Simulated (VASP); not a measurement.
# Te2Mo: the band gap, functional by functional, part 2 of 3

How does the band gap of Te2Mo depend on the functional? The starting structure is a measured crystal structure from the Crystallography Open Database. Cell and atoms stay as given. Meshes and data sets differ where the inputs say so.

VASP 6.6.1.

Results so far: LDA 0.704 eV; PBE 0.739 eV.

The database entry behind the starting cell has ideal inner coordinates that were not refined, so it need not match the best structure at ambient conditions.

### Step 4. Bands with r2SCAN

Level of this step: r2SCAN, spin-polarised from an antiferromagnetic start; plane waves and PAW (Te, Mo_sv) (VASP).

r2SCAN adds the kinetic-energy density, costs more than a GGA and is run with LASPH.

Contents of INCAR:

```
SYSTEM = Te2Mo
PREC = Accurate
ENCUT = 350
EDIFF = 1E-06
NELM = 100
ISMEAR = 0
SIGMA = 0.03
LREAL = .FALSE.
ALGO = Normal
METAGGA = R2SCAN
LASPH = .TRUE.
NBANDS = 45
ISPIN = 2
MAGMOM = 0 0 0 0 1 -1
LMAXMIX = 4
LORBIT = 11
LWAVE = .FALSE.
LCHARG = .FALSE.
KPAR = 4
```

Contents of POSCAR:

```
Te2Mo
1.0
    3.5190000000      0.0000000000      0.0000000000
   -1.7595000000      3.0475433959      0.0000000000
    0.0000000000      0.0000000000     13.9640000000
Te Mo
4 2
Direct
    0.6666666667      0.3333333333      0.3750000000
    0.3333333333      0.6666666667      0.8750000000
    0.6666666667      0.3333333333      0.1250000000
    0.3333333333      0.6666666667      0.6250000000
    0.6666666667      0.3333333333      0.7500000000
    0.3333333333      0.6666666667      0.2500000000
```

Contents of KPOINTS:

```
Automatic mesh
0
Gamma
8 8 2
0 0 0
```

Contents of KPOINTS_OPT:

```
Line mode
8
Line-mode
Reciprocal
  0.00000000   0.00000000   0.00000000 GAMMA
  0.50000000   0.00000000   0.00000000 M

  0.50000000   0.00000000   0.00000000 M
  0.33333333   0.33333333   0.00000000 K

  0.33333333   0.33333333   0.00000000 K
  0.00000000   0.00000000   0.00000000 GAMMA

  0.00000000   0.00000000   0.00000000 GAMMA
  0.00000000   0.00000000   0.50000000 A

  0.00000000   0.00000000   0.50000000 A
  0.50000000   0.00000000   0.50000000 L

  0.50000000   0.00000000   0.50000000 L
  0.33333333   0.33333333   0.50000000 H

  0.33333333   0.33333333   0.50000000 H
  0.00000000   0.00000000   0.50000000 A

  0.50000000   0.00000000   0.50000000 L
  0.50000000   0.00000000   0.00000000 M

  0.33333333   0.33333333   0.00000000 K
  0.33333333   0.33333333   0.50000000 H
```

The projector-augmented-wave data sets are Te and Mo_sv (PBE family, release 64).

The run is started by

```bash
mpirun -np 4 vasp_std
```

Log:

```text
[banner, memory and clock lines left out]
running    4 mpi-ranks, on    1 nodes
[...]
|                                                                             |
|               ----> ADVICE to this user running VASP <----                  |
|                                                                             |
|     You enforced a specific xc type in the INCAR file but a different       |
|     [... a line on the potential file left out ...]
|     I HOPE YOU KNOW WHAT YOU ARE DOING!                                     |
|                                                                             |

 LDA part: xc-table for (None), standard interpolation
 POSCAR, INCAR and KPOINTS ok, starting setup
[...]
entering main loop
       N       E                     dE             d eps       ncg     rms          rms(c)
DAV:   1     0.170058516118E+03    0.17006E+03   -0.22349E+04  4200   0.782E+02
DAV:   2    -0.156473804922E+03   -0.32653E+03   -0.31162E+03  4313   0.235E+02
[...]
1 F= -.15549222E+03 E0= -.15549222E+03  d E =-.212910E-45  mag=    -0.0000
 Start KPOINTS_OPT (optional k-point list driver)
k-point batch [1-20\72]
       N       E                     dE             ncg
DAV:   1    -0.189722199919E+04   -0.24961E+05     4248
DAV:   2    -0.853650209623E+04   -0.66393E+04     4347
DAV:   3    -0.881981214798E+04   -0.28331E+03     4199
DAV:   4    -0.882407549490E+04   -0.42633E+01     4105
DAV:   5    -0.882419167420E+04   -0.11618E+00     4206
DAV:   6    -0.882419544420E+04   -0.37700E-02     4205
DAV:   7    -0.882419562288E+04   -0.17868E-03     4217
DAV:   8    -0.882419563183E+04   -0.89519E-05     3358
DAV:   9    -0.882419563229E+04   -0.45401E-06     2525
[...]
k-point batch [61-72\72]
       N       E                     dE             ncg
DAV:   1     0.568810620012E+04   -0.20120E+05     2560
DAV:   2     0.183936117879E+04   -0.38487E+04     2581
DAV:   3     0.166986708865E+04   -0.16949E+03     2497
DAV:   4     0.166741049682E+04   -0.24566E+01     2460
DAV:   5     0.166734930632E+04   -0.61191E-01     2461
DAV:   6     0.166734687931E+04   -0.24270E-02     2484
DAV:   7     0.166734676712E+04   -0.11219E-03     2487
DAV:   8     0.166734676170E+04   -0.54200E-05     1882
DAV:   9     0.166734676144E+04   -0.25881E-06     1420
```

Run time: 9.8 min. Hardware: 4 MPI ranks of AMD EPYC 7R43, shared host; peak memory 1.5 GiB.

From OUTCAR (step 4):

```text
  Total        4.3252403      4.3252403      7.3074442      0.0000000      0.0000000      0.0000000
  in kB       46.2745087     46.2745087     78.1802557      0.0000000      0.0000000      0.0000000
  external PRESSURE =      56.9097577 kB  Pullay stress =       0.0000000 kB

 POSITION                                       TOTAL-FORCE (eV/Angst)
 -----------------------------------------------------------------------------------
      1.75950      1.01585      5.23650        -0.000000      0.000000      0.873613
     -0.00000      2.03170     12.21850        -0.000000      0.000000      0.873613
      1.75950      1.01585      1.74550        -0.000000      0.000000     -0.873613
     -0.00000      2.03170      8.72750        -0.000000      0.000000     -0.873613
      1.75950      1.01585     10.47300         0.000000     -0.000000      0.000000
     -0.00000      2.03170      3.49100        -0.000000      0.000000      0.000000
 -----------------------------------------------------------------------------------
    total drift:                               -0.000000      0.000000     -0.000000

  FREE ENERGIE OF THE ION-ELECTRON SYSTEM (eV)
  ---------------------------------------------------
  free  energy   TOTEN  =      -155.4922204010 eV

  energy  without entropy=     -155.4922204010  energy(sigma->0) =     -155.49222040

 magnetization (x)
# of ion       s       p       d       tot
------------------------------------------
    1        0.000  -0.000   0.000  -0.000
    2       -0.000   0.000  -0.000   0.000
    3        0.000  -0.000   0.000  -0.000
    4       -0.000   0.000  -0.000   0.000
    5       -0.000  -0.000  -0.000  -0.000
    6        0.000   0.000   0.000   0.000
--------------------------------------------------
tot          0.000   0.000   0.000   0.000

[... 2 parts as in an earlier step ...]

[... 1 further part left out ...]
[key lines of the parts left out:]
E-fermi :   8.4452
```

r2SCAN gives a least gap of 0.832 eV, and a least direct gap of 1.071 eV. The least gap is +0.127 eV from that of LDA.

### Step 5. Bands with TB-mBJ

TB-mBJ is a local potential fitted to gaps: it costs far less than a hybrid but gives no energy. Its energies, forces and stress mean nothing.

INCAR, as its differences from that of step 4:

```diff
@@ -4,3 +4,3 @@
 EDIFF = 1E-06
-NELM = 100
+NELM = 150
 ISMEAR = 0
@@ -9,3 +9,3 @@
 ALGO = Normal
-METAGGA = R2SCAN
+METAGGA = MBJ
 LASPH = .TRUE.
```

POSCAR is that of step 4.

KPOINTS is that of step 4.

KPOINTS_OPT is that of step 4.

The run is started by

```bash
mpirun -np 4 vasp_std
```

Log:

```text
[banner, memory and clock lines left out]
running    4 mpi-ranks, on    1 nodes
[...]
[... a notice as in an earlier step ...]

 LDA part: xc-table for (None), standard interpolation
 POSCAR, INCAR and KPOINTS ok, starting setup
[...]
entering main loop
       N       E                     dE             d eps       ncg     rms          rms(c)
DAV:   1     0.198576867771E+04    0.19858E+04   -0.22085E+04  4248   0.759E+02
DAV:   2     0.167685322171E+04   -0.30892E+03   -0.29449E+03  4295   0.227E+02
DAV:   3     0.166377909593E+04   -0.13074E+02   -0.12871E+02  4262   0.416E+01
DAV:   4     0.166359617535E+04   -0.18292E+00   -0.18280E+00  4155   0.497E+00
[...]
DAV:  39     0.167143677980E+04   -0.11245E-04   -0.99096E-09  1910   0.387E-04    0.540E-04
DAV:  40     0.167143677363E+04   -0.61685E-05   -0.18231E-09  1920   0.180E-04    0.570E-04
DAV:  41     0.167143677307E+04   -0.56143E-06   -0.17262E-09  1920   0.183E-04
   1 F= 0.16714368E+04 E0= 0.16714368E+04  d E =-.121935E-57  mag=     0.0000
 Start KPOINTS_OPT (optional k-point list driver)
k-point batch [1-20\72]
       N       E                     dE             ncg
DAV:   1    -0.155878189648E+04   -0.24623E+05     4256
DAV:   2    -0.793728678758E+04   -0.63785E+04     4300
DAV:   3    -0.821120636255E+04   -0.27392E+03     4175
DAV:   4    -0.821516407581E+04   -0.39577E+01     4134
DAV:   5    -0.821524796068E+04   -0.83885E-01     4218
DAV:   6    -0.821525074155E+04   -0.27809E-02     4180
DAV:   7    -0.821525085222E+04   -0.11067E-03     4252
DAV:   8    -0.821525085693E+04   -0.47156E-05     3374
DAV:   9    -0.821525085713E+04   -0.19460E-06     2555
[...]
k-point batch [61-72\72]
       N       E                     dE             ncg
DAV:   1     0.591386535574E+04   -0.19894E+05     2560
DAV:   2     0.220174402258E+04   -0.37121E+04     2550
DAV:   3     0.203719888854E+04   -0.16455E+03     2484
DAV:   4     0.203491738186E+04   -0.22815E+01     2468
DAV:   5     0.203487395841E+04   -0.43423E-01     2479
DAV:   6     0.203487268328E+04   -0.12751E-02     2492
DAV:   7     0.203487263963E+04   -0.43649E-04     2472
DAV:   8     0.203487263806E+04   -0.15752E-05     1956
DAV:   9     0.203487263800E+04   -0.61241E-07     1415
```

Wall time 4.7 min (4 MPI ranks); peak memory 1.5 GiB; 19 min of CPU time.

From OUTCAR (step 5):

```text
  Total       22.3804536     22.3804536     16.8788392      0.0000000     -0.0000000      0.0000000
  in kB      239.4420720    239.4420720    180.5818723      0.0000000     -0.0000000      0.0000000
  external PRESSURE =     219.8220054 kB  Pullay stress =       0.0000000 kB

 POSITION                                       TOTAL-FORCE (eV/Angst)
 -----------------------------------------------------------------------------------
      1.75950      1.01585      5.23650        -0.000000     -0.000000      1.492093
     -0.00000      2.03170     12.21850        -0.000000      0.000000      1.492093
      1.75950      1.01585      1.74550         0.000000     -0.000000     -1.492093
     -0.00000      2.03170      8.72750         0.000000      0.000000     -1.492093
      1.75950      1.01585     10.47300         0.000000     -0.000000      0.000000
     -0.00000      2.03170      3.49100        -0.000000      0.000000      0.000000
 -----------------------------------------------------------------------------------
    total drift:                               -0.000000      0.000000     -0.000000

  FREE ENERGIE OF THE ION-ELECTRON SYSTEM (eV)
  ---------------------------------------------------
  free  energy   TOTEN  =      1671.4367730692 eV

  energy  without entropy=     1671.4367730692  energy(sigma->0) =     1671.43677307

 magnetization (x)
# of ion       s       p       d       tot
------------------------------------------
    1        0.000   0.000  -0.000   0.000
    2       -0.000  -0.000   0.000  -0.000
    3        0.000   0.000  -0.000   0.000
    4       -0.000  -0.000   0.000  -0.000
    5        0.000   0.000   0.000   0.000
    6       -0.000  -0.000  -0.000  -0.000
--------------------------------------------------
tot          0.000   0.000   0.000   0.000

[... 2 parts as in an earlier step ...]

[... 1 further part left out ...]
[key lines of the parts left out:]
E-fermi :   8.4864
```

TB-mBJ gives a least gap of 0.822 eV, and a least direct gap of 1.012 eV. The least gap is +0.118 eV from that of LDA.

### Step 6. Bands with LDA+U (Mo d 4.38 eV)

The U is chosen by hand, not computed for this crystal, and pushes the named shell towards whole occupations.

Contents of INCAR:

```
SYSTEM = Te2Mo
PREC = Accurate
ENCUT = 350
EDIFF = 1E-06
NELM = 100
ISMEAR = 0
SIGMA = 0.03
LREAL = .FALSE.
ALGO = Normal
GGA = CA
NBANDS = 45
ISPIN = 2
MAGMOM = 0 0 0 0 1 -1
LDAU = .TRUE.
LDAUTYPE = 2
LDAUL = -1 2
LDAUU = 0 4.38
LDAUJ = 0 0
LDAUPRINT = 1
LASPH = .TRUE.
LMAXMIX = 4
LORBIT = 11
LWAVE = .FALSE.
LCHARG = .FALSE.
KPAR = 4
```

POSCAR is that of step 5.

KPOINTS is that of step 5.

KPOINTS_OPT is that of step 5.

PAW data sets: Te and Mo_sv (LDA family, release 64).

The run is started by

```bash
mpirun -np 4 vasp_std
```

Log:

```text
[... set-up lines as in an earlier step ...]
 entering main loop
       N       E                     dE             d eps       ncg     rms          rms(c)
DAV:   1     0.313148847089E+03    0.31315E+03   -0.21474E+04  4184   0.757E+02
DAV:   2    -0.167231075337E+02   -0.32987E+03   -0.31496E+03  4271   0.234E+02
DAV:   3    -0.318342680850E+02   -0.15111E+02   -0.14906E+02  4257   0.452E+01
DAV:   4    -0.320936859219E+02   -0.25942E+00   -0.25927E+00  4208   0.599E+00
[...]
DAV:  13    -0.306138881108E+02   -0.90913E-04   -0.69508E-05  4232   0.421E-02    0.383E-02
DAV:  14    -0.306138997654E+02   -0.11655E-04   -0.10743E-05  4022   0.141E-02    0.292E-02
DAV:  15    -0.306138998569E+02   -0.91560E-07   -0.57155E-06  4022   0.121E-02
   1 F= -.30613900E+02 E0= -.30613900E+02  d E =-.177097E-13  mag=    -0.0000
 Start KPOINTS_OPT (optional k-point list driver)
k-point batch [1-20\72]
       N       E                     dE             ncg
DAV:   1    -0.131776835145E+04   -0.24382E+05     4232
DAV:   2    -0.796593104258E+04   -0.66482E+04     4258
DAV:   3    -0.826555465308E+04   -0.29962E+03     4170
DAV:   4    -0.827059993742E+04   -0.50453E+01     4167
DAV:   5    -0.827074979283E+04   -0.14986E+00     4205
DAV:   6    -0.827075536896E+04   -0.55761E-02     4240
DAV:   7    -0.827075564222E+04   -0.27326E-03     4231
DAV:   8    -0.827075565656E+04   -0.14342E-04     3315
DAV:   9    -0.827075565737E+04   -0.80480E-06     2604
[...]
k-point batch [61-72\72]
       N       E                     dE             ncg
DAV:   1     0.599854826968E+04   -0.19810E+05     2560
DAV:   2     0.218002028075E+04   -0.38185E+04     2531
DAV:   3     0.200368637035E+04   -0.17633E+03     2471
DAV:   4     0.200081714085E+04   -0.28692E+01     2457
DAV:   5     0.200073950254E+04   -0.77638E-01     2439
DAV:   6     0.200073629886E+04   -0.32037E-02     2497
DAV:   7     0.200073614763E+04   -0.15123E-03     2458
DAV:   8     0.200073614023E+04   -0.73963E-05     1916
DAV:   9     0.200073613986E+04   -0.37012E-06     1441
```

It took 2.2 min on 4 MPI ranks; peak memory 1.2 GiB.

Parts of OUTCAR (step 6):

```text
  Total        0.4661365      0.4661365      4.5807606      0.0000000      0.0000000     -0.0000000
  in kB        4.9870614      4.9870614     49.0082474      0.0000000      0.0000000     -0.0000000
  external PRESSURE =      19.6607901 kB  Pullay stress =       0.0000000 kB

 POSITION                                       TOTAL-FORCE (eV/Angst)
 -----------------------------------------------------------------------------------
      1.75950      1.01585      5.23650        -0.000000      0.000000      0.836854
     -0.00000      2.03170     12.21850         0.000000     -0.000000      0.836854
      1.75950      1.01585      1.74550        -0.000000      0.000000     -0.836854
     -0.00000      2.03170      8.72750         0.000000     -0.000000     -0.836854
      1.75950      1.01585     10.47300         0.000000     -0.000000      0.000000
     -0.00000      2.03170      3.49100        -0.000000      0.000000      0.000000
 -----------------------------------------------------------------------------------
    total drift:                               -0.000000      0.000000     -0.000000

  FREE ENERGIE OF THE ION-ELECTRON SYSTEM (eV)
  ---------------------------------------------------
  free  energy   TOTEN  =       -30.6138998569 eV

  energy  without entropy=      -30.6138998569  energy(sigma->0) =      -30.61389986

 magnetization (x)
# of ion       s       p       d       tot
------------------------------------------
    1       -0.000  -0.000  -0.000  -0.000
    2        0.000   0.000   0.000   0.000
    3       -0.000  -0.000  -0.000  -0.000
    4        0.000   0.000   0.000   0.000
    5        0.000   0.000  -0.000   0.000
    6       -0.000  -0.000   0.000  -0.000
--------------------------------------------------
tot          0.000   0.000   0.000   0.000

[... 2 parts as in an earlier step ...]

[... 1 further part left out ...]
[key lines of the parts left out:]
E-fermi :   8.3665
```

LDA+U (Mo d 4.38 eV) gives a least gap of 0.687 eV, and a least direct gap of 0.973 eV. The least gap is -0.017 eV from that of LDA.

### Step 7. Bands with r2SCAN+U (Mo d 2.2 eV)

INCAR, as its differences from that of step 6:

```diff
@@ -9,3 +9,4 @@
 ALGO = Normal
-GGA = CA
+METAGGA = R2SCAN
+LASPH = .TRUE.
 NBANDS = 45
@@ -16,6 +17,5 @@
 LDAUL = -1 2
-LDAUU = 0 4.38
+LDAUU = 0 2.2
 LDAUJ = 0 0
 LDAUPRINT = 1
-LASPH = .TRUE.
 LMAXMIX = 4
```

POSCAR is that of step 6.

KPOINTS is that of step 6.

KPOINTS_OPT is that of step 6.

PAW data sets: Te and Mo_sv (PBE family, release 64).

The run is started by

```bash
mpirun -np 4 vasp_std
```

Log:

```text
[... set-up lines as in an earlier step ...]
 entering main loop
       N       E                     dE             d eps       ncg     rms          rms(c)
DAV:   1     0.175181890315E+03    0.17518E+03   -0.22338E+04  4200   0.781E+02
DAV:   2    -0.151258669416E+03   -0.32644E+03   -0.31154E+03  4321   0.235E+02
DAV:   3    -0.165444837606E+03   -0.14186E+02   -0.13989E+02  4275   0.446E+01
DAV:   4    -0.165647348447E+03   -0.20251E+00   -0.20238E+00  4173   0.552E+00
[...]
DAV:  15    -0.150196100850E+03   -0.17598E-04   -0.23632E-05  4305   0.206E-02    0.173E-02
DAV:  16    -0.150196104076E+03   -0.32262E-05   -0.23058E-06  3601   0.683E-03    0.642E-03
DAV:  17    -0.150196104877E+03   -0.80041E-06   -0.13518E-06  3109   0.484E-03
   1 F= -.15019610E+03 E0= -.15019610E+03  d E =-.550583E-27  mag=    -0.0000
 Start KPOINTS_OPT (optional k-point list driver)
k-point batch [1-20\72]
       N       E                     dE             ncg
DAV:   1    -0.195224412423E+04   -0.25016E+05     4264
DAV:   2    -0.857192553566E+04   -0.66197E+04     4339
DAV:   3    -0.885519081860E+04   -0.28327E+03     4199
DAV:   4    -0.885946839490E+04   -0.42776E+01     4089
DAV:   5    -0.885958496885E+04   -0.11657E+00     4211
DAV:   6    -0.885958875632E+04   -0.37875E-02     4181
DAV:   7    -0.885958893601E+04   -0.17969E-03     4243
DAV:   8    -0.885958894502E+04   -0.90117E-05     3334
DAV:   9    -0.885958894547E+04   -0.45637E-06     2528
[...]
k-point batch [61-72\72]
       N       E                     dE             ncg
DAV:   1     0.566694846585E+04   -0.20141E+05     2560
DAV:   2     0.181759818543E+04   -0.38494E+04     2581
DAV:   3     0.164793264084E+04   -0.16967E+03     2497
DAV:   4     0.164546678372E+04   -0.24659E+01     2460
DAV:   5     0.164540532509E+04   -0.61459E-01     2466
DAV:   6     0.164540288482E+04   -0.24403E-02     2468
DAV:   7     0.164540277188E+04   -0.11295E-03     2498
DAV:   8     0.164540276641E+04   -0.54621E-05     1874
DAV:   9     0.164540276615E+04   -0.26307E-06     1415
```

It took 9.1 min on 4 MPI ranks; peak memory 1.5 GiB.

(Part 2 of 3 ends here.)

[Lines on the potential files, build, host, timing and source positions are cut from VASP's logs without a mark.]

[Logs are printed without paths, hosts, clocks, repeated set-up lines and the standing remarks that a program may print on its own settings, such as how far it seeks lower states.]

[Hosts, paths, dates, database ids (printed as entryN), source tags and the programs' standing remarks are cut or masked in the printed files.]
